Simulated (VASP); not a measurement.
# CdSe (R3m) in VASP: dielectric tensor with r2SCAN

Aim: the dielectric tensor of CdSe with r2SCAN.

Program: VASP 6.6.1. These are calculated values, not measurements. Logs are shortened: lines on timing, memory, paths and dates and some standing lists are left out, and cuts for length are marked.

## (1) The cell of the first run

It takes space group R3m (No. 160, trigonal). Conventional cell: a = 4.382 Å, b = 4.382 Å, c = 10.526 Å, α = 90.00°, β = 90.00°, γ = 120.00°. Cd (site symmetry 3m) has 4 Se at 2.66 to 2.67 Å within 3.5 Å. Se (site symmetry 3m) has 4 Cd at 2.66 to 2.67 Å within 3.5 Å.

## (2) Dielectric tensor, r2SCAN (epitaxial 111 strain +1.0%)

File INCAR:

```
SYSTEM = CdSe
PREC = Accurate ; ENCUT = 520
EDIFF = 1E-8 ; ISMEAR = 0
SIGMA = 0.01 ; LREAL = .False.
LASPH = .True. ; NELM = 60
ALGO = Normal ; ISIF = 2
LWAVE = .False. ; LCHARG = .False.
METAGGA = R2SCAN ; LMIXTAU = .True.
LCALCEPS = .True.
```

File KPOINTS:

```
regular mesh
0
Gamma
  6 6 6
  0 0 0
```

File POSCAR:

```
CdSe
1.0
   -0.0398307578      3.0586280172      3.0586280172
    3.0586280172     -0.0398307578      3.0586280172
    3.0586280172      3.0586280172     -0.0398307578
Cd Se
1 1
Direct
   -0.0013673382     -0.0013673382     -0.0013673382
    0.2513673382      0.2513673382      0.2513673382
```

Potentials or basis: VASP PAW PBE potentials, release 64 (Cd, Se).

The run is started by

```
$ cat potpaw_PBE.64/Cd/POTCAR potpaw_PBE.64/Se/POTCAR > POTCAR
$ mpirun -np 1 vasp_std > vasp.out
```

OUTCAR:

```text
SYSTEM = CdSe
   PREC = Accurate
   ENCUT = 520
   EDIFF = 1E-8
   ISMEAR = 0
   LREAL = .False.
   LASPH = .True.
   NELM = 60
   ISIF = 2
   METAGGA = R2SCAN

 ion  position               nearest neighbor table
   1  0.999  0.999  0.999-   2 2.66   2 2.67   2 2.67   2 2.67
   2  0.251  0.251  0.251-   1 2.66   1 2.67   1 2.67   1 2.67

  LATTYP: Found a trigonal (rhomboedric) cell.
 ALAT       =     4.3257366060
 COS(alpha) =     0.4869362855

  Lattice vectors:

 A1 = (  -0.0398307578,   3.0586280172,   3.0586280172)
 A2 = (   3.0586280172,  -0.0398307578,   3.0586280172)
 A3 = (   3.0586280172,   3.0586280172,  -0.0398307578)

Analysis of symmetry for initial positions (statically):
=====================================================================
 Subroutine PRICEL returns:
 Original cell was already a primitive cell.

 Routine SETGRP: Setting up the symmetry group for a
 trigonal (rhombohedral) supercell.

 Subroutine GETGRP returns: Found  6 space group operations
 (whereof  6 operations were pure point group operations)
 out of a pool of 12 trial point group operations.

The static configuration has the point symmetry C_3v.

Analysis of symmetry for dynamics (positions and initial velocities):
=====================================================================
 Subroutine PRICEL returns:
 Original cell was already a primitive cell.

 Routine SETGRP: Setting up the symmetry group for a
 trigonal (rhombohedral) supercell.

 Subroutine GETGRP returns: Found  6 space group operations
 (whereof  6 operations were pure point group operations)
 out of a pool of 12 trial point group operations.

The dynamic configuration has the point symmetry C_3v.

 Subroutine INISYM returns: Found  6 space group operations
 (whereof  6 operations are pure point group operations),
 and found     1 'primitive' translations

----------------------------------------------------------------------------------------

                                     Primitive cell

  volume of cell :      58.3460

  direct lattice vectors                    reciprocal lattice vectors
    -0.039830758  3.058628017  3.058628017    -0.160312947  0.162428155  0.162428155
     3.058628017 -0.039830758  3.058628017     0.162428155 -0.160312947  0.162428155
     3.058628017  3.058628017 -0.039830758     0.162428155  0.162428155 -0.160312947

  length of vectors
     4.325736606  4.325736606  4.325736606     0.280117926  0.280117926  0.280117926

  position of ions in fractional coordinates (direct lattice)
     0.998632662  0.998632662  0.998632662
     0.251367338  0.251367338  0.251367338

  ion indices of the primitive-cell ions
   primitive index   ion index
                 1           1
                 2           2

----------------------------------------------------------------------------------------

 KPOINTS: regular mesh

Automatic generation of k-mesh.
 Grid dimensions read from file:
 generate k-points for:    6    6    6

 Generating k-lattice:

  Cartesian coordinates                     Fractional coordinates (reciprocal lattice)
    -0.026718824  0.027071359  0.027071359     0.166666667 -0.000000000 -0.000000000
     0.027071359 -0.026718824  0.027071359    -0.000000000  0.166666667 -0.000000000
     0.027071359  0.027071359 -0.026718824    -0.000000000 -0.000000000  0.166666667

  Length of vectors
     0.046686321  0.046686321  0.046686321

  Shift w.r.t. Gamma in fractional coordinates (k-lattice)
     0.000000000  0.000000000  0.000000000

 Subroutine IBZKPT returns following result:
 ===========================================

 Found     32 irreducible k-points:

 Following reciprocal coordinates:
            Coordinates               Weight
  0.000000  0.000000  0.000000      1.000000
[... 32 lines left out ...]
 SYSTEM =  CdSe
   PREC   = accura    normal or accurate (medium, high low for compatibility)
   ISTART =      0    job   : 0-new  1-cont  2-samecut
   ICHARG =      2    charge: 1-file 2-atom 10-const
   ISPIN  =      1    spin polarized calculation?
   LNONCOLLINEAR =      F non collinear calculations
   LSORBIT =      F    spin-orbit coupling
   LASPH  =      T    aspherical Exc in radial PAW
   ENCUT  =  520.0 eV  38.22 Ry    6.18 a.u.   8.04  8.04  8.04*2*pi/ulx,y,z
   NELM   =     60;   NELMIN=  2; NELMDL= -5     # of ELM steps
   EDIFF  = 0.1E-07   stopping-criterion for ELM
   LREAL  =      F    real-space projection
   EDIFFG = 0.1E-06   stopping-criterion for IOM
   NSW    =      0    number of steps for IOM
   IBRION =     -1    ionic relax: 0-MD 1-quasi-New 2-CG
   NFREE  =      0    steps in history (QN), initial steepest desc. (CG)
   ISIF   =      2    stress and relaxation
   ISYM   =      2    0-nonsym 1-usesym 2-fastsym
   POTIM  = 0.5000    time-step for ionic-motion
   TEBEG  =    0.0;   TEEND  =   0.0 temperature during run
   PSTRESS=    0.0 pullay stress
   NELECT =      18.0000    total number of electrons
   NUPDOWN=      -1.0000    fix difference up-down
   EMIN   =  10.00;   EMAX   =-10.00  energy-range for DOS
   EFERMI =   0.00;   METHOD = LEGACY
   ISMEAR =     0;   SIGMA  =   0.01  broadening in eV -4-tet -1-fermi 0-gaus
   EFERMI_NEDOS =   21; number of points for ismear=-14 and -15
   IALGO  =     38    algorithm
   IMIX   =      4    mixing-type and parameters
     AMIX     =   0.40;   BMIX     =  1.00
     AMIX_MAG =   1.60;   BMIX_MAG =  1.00
  volume/ion in A,a.u.               =      29.17       196.87
  Fermi-wavevector in a.u.,A,eV,Ry     =   1.106187  2.090391 16.648772  1.223650
  Thomas-Fermi vector in A             =   2.242685
   LORBIT       =      0    0 simple, 1 ext, 2 COOP (PROOUT), +10 PAW based schemes
   METAGGA = R2SCAN    functional components
   LHFCALC =     F    Hartree Fock is set to
   AEXX    =    0.0000 exact exchange contribution
   IVDW    =     0    specifies the selected vdW correction
   LEPSILON=     F    determine dielectric tensor
   LRPA    =     F    only Hartree local field effects (RPA)
   LRPA       =     F
 non-spin polarized calculation
 Gauss-broadening in eV      SIGMA  =   0.01
  energy-cutoff  :      520.00
  volume of cell :       58.35
 maximum number of plane-waves:      1585
   NGX = 17   NGY = 17   NGZ = 17

 number of electron      18.0000006 magnetization

 Free energy of the ion-electron system (eV)
  ---------------------------------------------------
  ext. energy  EPLUGINS =         0.00000000
  ---------------------------------------------------
  free energy    TOTEN  =       -35.91135123 eV

  energy without entropy =      -35.91135123  energy(sigma->0) =      -35.91135123

 E-fermi :   0.4925     XC(G=0):  -9.2534

 val. band max:        0.4138418807   @ k =   0.0000   0.0000   0.0000
 cond. band min:   10000.0000000000   @ k =   0.0000   0.0000   0.0000
 fundamental gap:   9999.5861581193
 Fermi energy:         0.4925070484

 k-point     1 :       0.0000    0.0000    0.0000
  band No.  band energies     occupation
      1     -12.4513      2.00000
      2      -7.6956      2.00000
      3      -7.6948      2.00000
      4      -7.6879      2.00000
      5      -7.3325      2.00000
      6      -7.3325      2.00000
      7       0.3338      2.00000
      8       0.3339      2.00000
      9       0.4138      2.00000
     10   10000.0000      0.00000
     11   10000.0000      0.00000
     12   10000.0000      0.00000
     13   10000.0000      0.00000
[... 354 lines left out ...]
  band No.  band energies     occupation
      1     -11.9930      2.00000
      2      -7.5088      2.00000
      3      -7.4941      2.00000
      4      -7.3922      2.00000
      5      -7.3060      2.00000
      6      -6.9058      2.00000
      7      -3.4727      2.00000
      8      -1.7091      2.00000
      9      -1.6260      2.00000
     10   10000.0000      0.00000
     11   10000.0000      0.00000
     12   10000.0000      0.00000
     13   10000.0000      0.00000

 [... further k-points ...]

------------------------ aborting loop because EDIFF is reached ----------------------------------------

            Ionic dipole moment: p[ion]=(     9.06628     9.06628     9.06628 ) |e| Angst

 Total electronic dipole moment: p[elc]=(     0.05656     0.05656     0.07409 ) |e| Angst

 MACROSCOPIC STATIC DIELECTRIC TENSOR (including local field effects)
 ------------------------------------------------------
           6.402245    -0.035755    -0.035755
          -0.035755     6.402245    -0.035755
          -0.035755    -0.035755     6.402245
 ------------------------------------------------------

 PIEZOELECTRIC TENSOR (including local field effects) (e Angst)
          XX          YY          ZZ          XY          YZ          ZX
  --------------------------------------------------------------------------------
  x    -0.08214     0.05519     0.05519    -0.01203    -2.34052    -0.01203
  y     0.05519    -0.08214     0.05519    -0.01203    -0.01203    -2.34052
  z     0.05519     0.05519    -0.08214    -2.34052    -0.01203    -0.01203

 PIEZOELECTRIC TENSOR (including local field effects) (C/m^2)
          XX          YY          ZZ          XY          YZ          ZX
  --------------------------------------------------------------------------------
  x    -0.02256     0.01515     0.01515    -0.00330    -0.64271    -0.00330
  y     0.01515    -0.02256     0.01515    -0.00330    -0.00330    -0.64271
  z     0.01515     0.01515    -0.02256    -0.64271    -0.00330    -0.00330

 BORN EFFECTIVE CHARGES (including local field effects) (in |e|, cummulative output)
 ---------------------------------------------------------------------------------
 ion    1
    1     2.27240    -0.02303    -0.02303
    2    -0.02303     2.27240    -0.02303
    3    -0.02303    -0.02303     2.27240
 ion    2
    1    -2.27240     0.02303     0.02303
    2     0.02303    -2.27240     0.02303
    3     0.02303     0.02303    -2.27240

  FORCE on cell =-STRESS in cart. coord.  units (eV):
  Direction    XX          YY          ZZ          XY          YZ          ZX
  --------------------------------------------------------------------------------------
  -------------------------------------------------------------------------------------
  Total       -0.1259835     -0.1259835     -0.1259835      0.1056449      0.1056449      0.1056449
  in kB       -3.4594987     -3.4594987     -3.4594987      2.9010034      2.9010034      2.9010034
  external PRESSURE =      -3.4594987 kB  Pullay stress =       0.0000000 kB

 VOLUME and BASIS-vectors are now :
 -----------------------------------------------------------------------------
  energy-cutoff  :      520.00
  volume of cell :       58.35
      direct lattice vectors                 reciprocal lattice vectors
    -0.039830758  3.058628017  3.058628017    -0.160312947  0.162428155  0.162428155
     3.058628017 -0.039830758  3.058628017     0.162428155 -0.160312947  0.162428155
     3.058628017  3.058628017 -0.039830758     0.162428155  0.162428155 -0.160312947

 POSITION                                       TOTAL-FORCE (eV/Angst)
 -----------------------------------------------------------------------------------
      6.06912      6.06912      6.06912        -0.000225     -0.000225     -0.000225
      1.52767      1.52767      1.52767         0.000225      0.000225      0.000225
 -----------------------------------------------------------------------------------
    total drift:                               -0.000333     -0.000333     -0.000333

  FREE ENERGIE OF THE ION-ELECTRON SYSTEM (eV)
  ---------------------------------------------------
  free  energy   TOTEN  =       -35.9113512268 eV

  energy  without entropy=      -35.9113512268  energy(sigma->0) =      -35.91135123
```

Wall time 55 min (1 thread of Oxide Virtual Turin-like, shared host); peak memory 0.35 GiB.

What came out:

```
Band gap on the k mesh                  : 0.95 eV
Electronic dielectric tensor (diagonal) : 6.40
Born charges (mean of the diagonal)     : Cd +2.27; Se -2.27 e
```

Levels at points of the mesh, in eV from the valence-band top:
```
           k point  band 5  band 6  band 7  band 8  band 9  band 10  band 11  band 12  band 13
(0.00, 0.00, 0.00)   -7.75   -7.75   -0.08   -0.08    0.00     0.95     6.35     6.35     6.57
(0.50, 0.00, 0.00)   -7.72   -7.48   -4.28   -0.78   -0.70     2.80     6.89     6.90     7.64
(0.50, 0.50, 0.00)   -7.69   -7.40   -3.97   -1.87   -1.76     3.45     4.08     9.43    10.67
(0.50, 0.50, 0.50)   -7.72   -7.45   -4.21   -0.81   -0.81     2.63     6.76     6.76     7.70
```

Electronic dielectric tensor:
```
 6.40 -0.04 -0.04
-0.04  6.40 -0.04
-0.04 -0.04  6.40
```

Born effective charge tensors (e):
atom 1, Cd
```
 2.27 -0.02 -0.02
-0.02  2.27 -0.02
-0.02 -0.02  2.27
```
atom 2, Se
```
-2.27  0.02  0.02
 0.02 -2.27  0.02
 0.02  0.02 -2.27
```

Dipole moments of the cell (e·Å, modulo the quantum; the electronic one includes what the last applied field induces): ionic 9.066, 9.066, 9.066; electronic 0.057, 0.057, 0.074

Caveat: the cell differs from its parent crystal (epitaxial 111 strain +1.0%); the structure was generated, so it needn't be the stable form of CdSe; the PAW data sets were made with another functional, which shifts forces and pressure a little.

Where the log of VASP gives a gap of about 10000 eV, its empty bands hold a placeholder energy. The results here don't use that gap.

Refining the calculation:

There is a warning in the output of the VASP run above:

```
One or more components of EFIELD_PEAD are too large for comfort. In
all probability, you are too near to the onset of Zener tunneling.
Possible SOLUTIONS:
) Choose a smaller electric field.
) Use a less dense grid of k-points.
```

The finite field is too strong for this gap and k mesh. Near the onset of Zener tunnelling the polarised state is no longer stable, and the response needn't be linear. A weaker field also needs a tight EDIFF, as the signal shrinks with it.

The run was repeated with this line in the INCAR, all else as before:

```
EFIELD_PEAD = 0.002 0.002 0.002
```

The warning no longer appears.

|  | first run | second run |
| --- | --- | --- |
| electronic dielectric constant, mean of the diagonal | 6.40 | 6.32 |
| largest Born charge in size, mean of the diagonal (e) | 2.27 | 2.27 |

With the change the dielectric constant falls by 0.08 (1.3 %). The weaker field's signal is nearer the noise of the electronic convergence, so the difference is a guide to the uncertainty rather than a correction.

Both runs used VASP 6.6.1, the later one in a build with local bug fixes that don't change this comparison. The second took 13 min on one core of an Intel Xeon 6975P-C, on a shared host.
